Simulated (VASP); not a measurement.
Si3Ge:

```xyz
8
Lattice="7.9093 0.1031 0.1435 0.0515 3.9884 -0.0409 0.1014 -0.0578 5.4223" Properties=species:S:1:pos:R:3 pbc="T T T"
Si    2.0342    2.0459    2.6428
Si    5.9931    2.0866    2.7988
Si    2.0787    0.0507    4.0974
Si    6.0585    0.0854    4.1359
Si    7.9124    2.0373    1.4447
Si    4.0489    1.9821    1.5083
Ge    0.0601    3.9573   -0.0356
Ge    4.1327    0.0373    5.4577
```

The cell was built by a generator and needn't be a form met in nature.

* Program: VASP 6.6.1
* Task: relaxation of cell and atoms
* Functional: PBE
* Potentials or basis: VASP PAW PBE potentials, release 64 (Si, Ge_d)
* Cutoff: 520 eV
* k mesh: 3 × 6 × 4
* Occupations: gaussian, width 0.15 eV
* Spin: no spin polarisation

At the start: pressure -0.7 GPa; volume 21.37 Å³/atom.

Task: How do energy, volume and symmetry change on relaxing?

Result: Over 25 steps the energy falls by 45.1 meV/atom and the volume is 21.14 Å³/atom (-1.1 %); space group P-4m2 (No. 115, to 0.05 Å).

Step by step:
| step | energy change (eV) | largest force (eV/Å) | pressure (GPa) | volume (Å³) |
| --- | --- | --- | --- | --- |
| 1 | 0.0000 | 1.3959 | -0.66 | 170.94 |
| 2 | -0.2512 | 0.7974 | 0.34 | 168.61 |
| 3 | -0.2686 | 0.6492 | 0.02 | 169.11 |
| 4 | -0.3346 | 0.2451 | 0.21 | 168.79 |
| 5 | -0.3354 | 0.2682 | 0.20 | 168.76 |
| 6 | -0.3480 | 0.1725 | 0.17 | 169.35 |
| 7 | -0.3491 | 0.1645 | -0.25 | 169.65 |
| 8 | -0.3535 | 0.1166 | -0.22 | 169.10 |
| 9 | -0.3534 | 0.1277 | 0.03 | 169.04 |
| 10 | -0.3534 | 0.1206 | -0.07 | 169.08 |
| 11 | -0.3559 | 0.0776 | 0.16 | 168.63 |
| 12 | -0.3560 | 0.0857 | 0.36 | 168.47 |
| 13 | -0.3578 | 0.0911 | -0.06 | 169.06 |
| 14 | -0.3579 | 0.0948 | 0.00 | 169.13 |
| 15 | -0.3580 | 0.0977 | -0.13 | 169.27 |
| 16 | -0.3595 | 0.0494 | -0.05 | 169.27 |
| 17 | -0.3599 | 0.0435 | -0.06 | 169.27 |
| 18 | -0.3598 | 0.0775 | -0.06 | 169.27 |
| 19 | -0.3600 | 0.0598 | -0.04 | 169.27 |
| 20 | -0.3600 | 0.0668 | -0.06 | 169.27 |
| 21 | -0.3600 | 0.0624 | -0.06 | 169.27 |
| 22 | -0.3606 | 0.0461 | 0.05 | 169.09 |
| 23 | -0.3606 | 0.0329 | 0.05 | 169.10 |
| 24 | -0.3606 | 0.0402 | 0.01 | 169.10 |
| 25 | -0.3608 | 0.0164 | 0.03 | 169.12 |

Final structure:
```yaml
crystal:
  lattice:
    - [7.82798, -0.00188, -0.00063]
    - [-0.00047, 3.91397, 0.00021]
    - [0.00146, -0.00051, 5.51980]
  atoms:
    - { symbol: Si, position: [0.25214, 0.50525, 0.49807] }
    - { symbol: Si, position: [0.75183, 0.50470, 0.49757] }
    - { symbol: Si, position: [0.25185, 0.00511, 0.74228] }
    - { symbol: Si, position: [0.75196, 0.00461, 0.74182] }
    - { symbol: Si, position: [0.00203, 0.50296, 0.25420] }
    - { symbol: Si, position: [0.50181, 0.50395, 0.25339] }
    - { symbol: Ge, position: [0.00175, 0.00297, 0.99823] }
    - { symbol: Ge, position: [0.50197, 0.00397, 0.99760] }
```

Cost: the PBE cell relaxation behind this (8 atoms in its input) took 11 min on 2 MPI ranks of Intel Xeon Platinum 8375C (Ice Lake). The command was `mpirun -np 2 vasp_std > vasp.out`. The host was shared with other jobs, which can slow a run.

Follow-up:

The output of the VASP run above holds a warning:

```
You have a (more or less) 'small supercell' and for smaller cells
it is recommended to use the reciprocal-space projection scheme!
The real-space optimization is not efficient for small cells and it
is also less accurate ...
Therefore, set LREAL=.FALSE. in the INCAR file.
```

LREAL = Auto evaluates the projectors on a real-space grid. That approximation is meant to save time in large cells, and LREAL = .FALSE. avoids its error.

The run was repeated with this line in the INCAR, all else as before:

```
LREAL = .FALSE.
```

The warning no longer appears.

|  | first run | second run |
| --- | --- | --- |
| relaxed volume per atom (Å³) | 21.14 | 21.17 |
| relaxed length of the first cell vector (Å) | 7.828 | 7.835 |
| relaxed length of the second cell vector (Å) | 3.914 | 3.917 |
| relaxed length of the third cell vector (Å) | 5.520 | 5.518 |

Here the values hardly move, which could only be known by checking.

Both runs used VASP 6.6.1, the later one in a build with local bug fixes. The second took 7.2 min on one core of an Intel Xeon 6975P-C, on a shared host.
